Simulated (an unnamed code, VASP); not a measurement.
**Si6Sn in VASP and in the unnamed code**

The input INCAR:

```
SYSTEM = Si6Sn
PREC = Accurate
ENCUT = 600
EDIFF = 1E-7
ISMEAR = 0
SIGMA = 0.2
LREAL = .False.
LASPH = .True.
NELM = 100
ALGO = Normal
ISIF = 3
LWAVE = .False.
LCHARG = .False.
GGA = PE
IBRION = 2
NSW = 36
EDIFFG = -0.08
```

File KPOINTS:

```
Automatic mesh
0
Gamma
  3 3 6
  0 0 0
```

POSCAR

```
Si6Sn
1.0
    7.0000000000      0.0000000000      0.0000000000
   -3.5000000000      6.0621778300      0.0000000000
    0.0000000000      0.0000000000      2.6500000000
Si Sn
6 1
Direct
    0.2857140000      0.4285710000      0.0000000000
    0.4285710000      0.1428570000      0.0000000000
    0.8571430000      0.2857140000      0.0000000000
    0.5714290000      0.8571430000      0.0000000000
    0.7142860000      0.5714290000      0.0000000000
    0.1428570000      0.7142860000      0.0000000000
    0.0000000000      0.0000000000      0.0000000000
```

Input for the unnamed code:

```yaml
crystal:
  lattice:
    - [7.0, 0.0, 0.0]
    - [-3.5, 6.06217783, 0.0]
    - [0.0, 0.0, 2.65]
  atoms:
    - { symbol: Si, position: [0.285714, 0.428571, 0.0] }
    - { symbol: Si, position: [0.428571, 0.142857, 0.0] }
    - { symbol: Si, position: [0.857143, 0.285714, 0.0] }
    - { symbol: Si, position: [0.571429, 0.857143, 0.0] }
    - { symbol: Si, position: [0.714286, 0.571429, 0.0] }
    - { symbol: Si, position: [0.142857, 0.714286, 0.0] }
    - { symbol: Sn, position: [0.0, 0.0, 0.0] }
basis:
  ecutwfc: 420
kpoints:
  mp_grid: { grid: [3, 3, 6] }
hamiltonian:
  xc: pbe
scf:
  occupations: { method: gaussian, width: 0.2 }
  lower_state_search: "off"
output:
  forces: true
  stress: true
  eigenvalues: true
relax:
  adjacent_minimum: "off"
  f_tol: 0.08
  max_steps: 16
  cell: { stress_tol: 0.8 }
```

Alike in both runs: task relaxation of cell and atoms; functional PBE; k mesh 3 × 3 × 6; occupations gaussian, width 0.2 eV; no spin polarisation.

```csv
,VASP,unnamed code
version,VASP 6.6.1,unnamed code
potentials or method,"VASP PAW PBE potentials, release 64 (Si, Sn_d), cutoff 600 eV","scalar-relativistic, plane waves, PAW"
valence electrons in the cell,38,38
```

```csv
,VASP,unnamed code,unnamed code less VASP
"gap on the k mesh at the Fermi level, each at its own relaxed structure (eV)",none,none,-
relaxed volume (Å³/atom),17.27,17.14,-0.127
relaxed cell length with the largest relative difference (Å),7.355,7.326,-0.0295
```

A gap of «none» marks a metal or a gap that the smearing closes.

The k mesh is coarse, so the values compare programs but aren't converged. Noted on VASP's run: too few bands were computed for a metal, which may touch its energy and stress.

How long it took:

- unnamed code: 36 s of wall time on 1 thread of an AMD EPYC (Zen 3), started by `dft run input.yaml --threads 1 --pin off --max-ram 2560MiB --backend cpu --events-out ev --progress --plain --runs-dir out`.

Each time is that of a single run on a shared host, so it is rough. The unnamed code's time covers its whole relaxation, of 5 steps. The unnamed code was a development build. These times show the scale of the cost.

Refining the calculation:

The output of the VASP run above holds a warning:

```
Your highest band is occupied at some k-points! Unless you are
performing a calculation for an insulator or semiconductor, without
unoccupied bands, you have included TOO FEW BANDS!! Please increase
the parameter NBANDS in file INCAR to ensure that the highest band
is unoccupied at all k-points. It is always recommended to include
a few unoccupied bands to accelerate the convergence of
molecular-dynamics runs (even for insulators or semiconductors),
since the presence of unoccupied bands improves wavefunction
prediction and helps to suppress 'band-crossings'.
```

With 23 bands the highest one wasn't always empty. A run without an empty band can't tell whether further states should be occupied, and if they should, its results are off.

The run was repeated with this line in the INCAR, and nothing else changed:

```
NBANDS = 33
```

The warning no longer appears.

|  | first run | second run |
| --- | --- | --- |
| relaxed volume per atom (Å³) | 17.27 | 17.29 |
| relaxed length of the first cell vector (Å) | 7.355 | 7.359 |

Here the values hardly move, which could only be known by checking.

Both runs used VASP 6.6.1, the later one in a build with local bug fixes.
